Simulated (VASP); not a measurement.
Si6C:

```
Si C
1.0
     4.85895    0.00000    0.00000
    -2.42947    4.20797    0.00000
     0.00000    0.00000    4.11726
Si C
6 1
Direct
  0.00000 0.33361 0.50000
  0.66639 0.66639 0.50000
  0.33361 0.00000 0.50000
  0.00000 0.66639 0.50000
  0.33361 0.33361 0.50000
  0.66639 0.00000 0.50000
  0.00000 0.00000 0.00000
```

The cell was generated, and may not be a known phase.

| Item | Value |
| --- | --- |
| Program | VASP 6.6.1 |
| Task | relaxation of cell and atoms |
| Functional | PBE |
| Potentials or basis | VASP PAW PBE potentials, release 64 (Si, C) |
| Cutoff | 600 eV |
| k mesh | 4 × 4 × 4 |
| Occupations | gaussian, width 0.2 eV |
| Spin | no spin polarisation |

At the start: pressure 278.2 GPa; volume 12.03 Å³/atom.

Question: Where does the relaxation end?

Answer: Over 28 steps the energy falls by 8686.4 meV/atom and the volume is 16.87 Å³/atom (+40.3 %); space group P6/mmm (No. 191, to 0.1 Å) before and after.

Step by step:
```tsv
step	energy change (eV)	largest force (eV/Å)	pressure (GPa)	volume (Å³)
1	0.0000	0.0058	278.22	84.18
2	-34.8164	0.2713	-5.48	520.76
3	-36.5662	0.3396	-6.16	475.10
4	-38.4639	0.4112	-6.95	432.62
5	-53.8726	0.8256	-12.09	225.82
6	-57.7763	0.4246	10.50	146.68
7	-57.8062	0.6381	-9.04	180.36
8	-58.5179	0.5405	-4.43	166.11
9	-58.5712	0.5052	-1.17	160.43
10	-58.5739	0.5160	-2.27	162.20
11	-58.7798	0.1000	-1.95	156.95
12	-58.9835	0.9537	-0.99	149.05
13	-59.2514	2.5592	3.20	133.22
14	-59.1929	1.9812	1.12	138.99
15	-59.2501	2.0020	1.11	138.19
16	-59.4164	2.0627	1.11	135.76
17	-59.7030	2.1318	1.21	130.79
18	-59.8893	2.1566	5.19	120.45
19	-60.1066	1.8686	3.28	121.41
20	-60.5490	0.9456	-1.64	124.28
21	-60.4253	0.5719	-8.01	129.98
22	-60.6426	0.1478	-4.96	126.78
23	-60.6460	0.2609	-4.49	126.37
24	-60.7061	0.1823	-3.78	124.57
25	-60.7966	0.0534	-1.45	119.72
26	-60.8013	0.1291	-0.66	118.33
27	-60.8013	0.1203	-0.75	118.49
28	-60.8046	0.0477	-0.32	118.10
```

Final structure:
```xyz
7
Lattice="7.0572 0.0000 0.0000 -3.5286 6.1117 0.0000 0.0000 0.0000 2.7382" Properties=species:S:1:pos:R:3 pbc="T T T"
Si    5.9004    2.0037    1.3691
Si    2.3718    4.1081    1.3691
Si    2.3136    0.0000    1.3691
Si   -2.3718    4.1081    1.3691
Si    1.1568    2.0037    1.3691
Si    1.2150    6.1117    1.3691
C     0.0000    0.0000    0.0000
```

Caveat: the k points lie up to 0.57 Å⁻¹ apart in the final cell; the volume moved by over 15 % at a fixed basis, so the end points are rough; the highest band isn't always empty, so the run may have too few bands; the relaxation stopped at a loose force limit of 0.08 eV/Å, so its end isn't a converged minimum.

Run time: the PBE cell relaxation behind this (7 atoms in its input) needed 12 min of wall time on one MPI rank of Intel Xeon (Emerald Rapids). Launch command: `mpirun -np 1 vasp_std > vasp.out`. The host was shared with other jobs, which can slow a run.

A closer look at the VASP input:

The output of the VASP run above holds a warning:

```
Your highest band is occupied at some k-points! Unless you are
performing a calculation for an insulator or semiconductor, without
unoccupied bands, you have included TOO FEW BANDS!! Please increase
the parameter NBANDS in file INCAR to ensure that the highest band
is unoccupied at all k-points. It is always recommended to include
a few unoccupied bands to accelerate the convergence of
molecular-dynamics runs (even for insulators or semiconductors),
since the presence of unoccupied bands improves wavefunction
prediction and helps to suppress 'band-crossings'.
```

With 18 bands the highest one wasn't always empty. A run without an empty band can't tell whether further states should be occupied, and if they should, its results are off.

The run was repeated with this line in the INCAR, and nothing else changed:

```
NBANDS = 26
```

The warning no longer appears.

|  | first run | second run |
| --- | --- | --- |
| relaxed volume per atom (Å³) | 16.87 | 16.87 |
| relaxed length of the first cell vector (Å) | 7.057 | 7.058 |
| relaxed length of the third cell vector (Å) | 2.738 | 2.738 |

Here the values hardly move, which could only be known by checking.

Both runs used VASP 6.6.1, the later one in a build with local bug fixes. The second took 7.7 min on one core of an Intel Xeon 6975P-C, on a shared host.
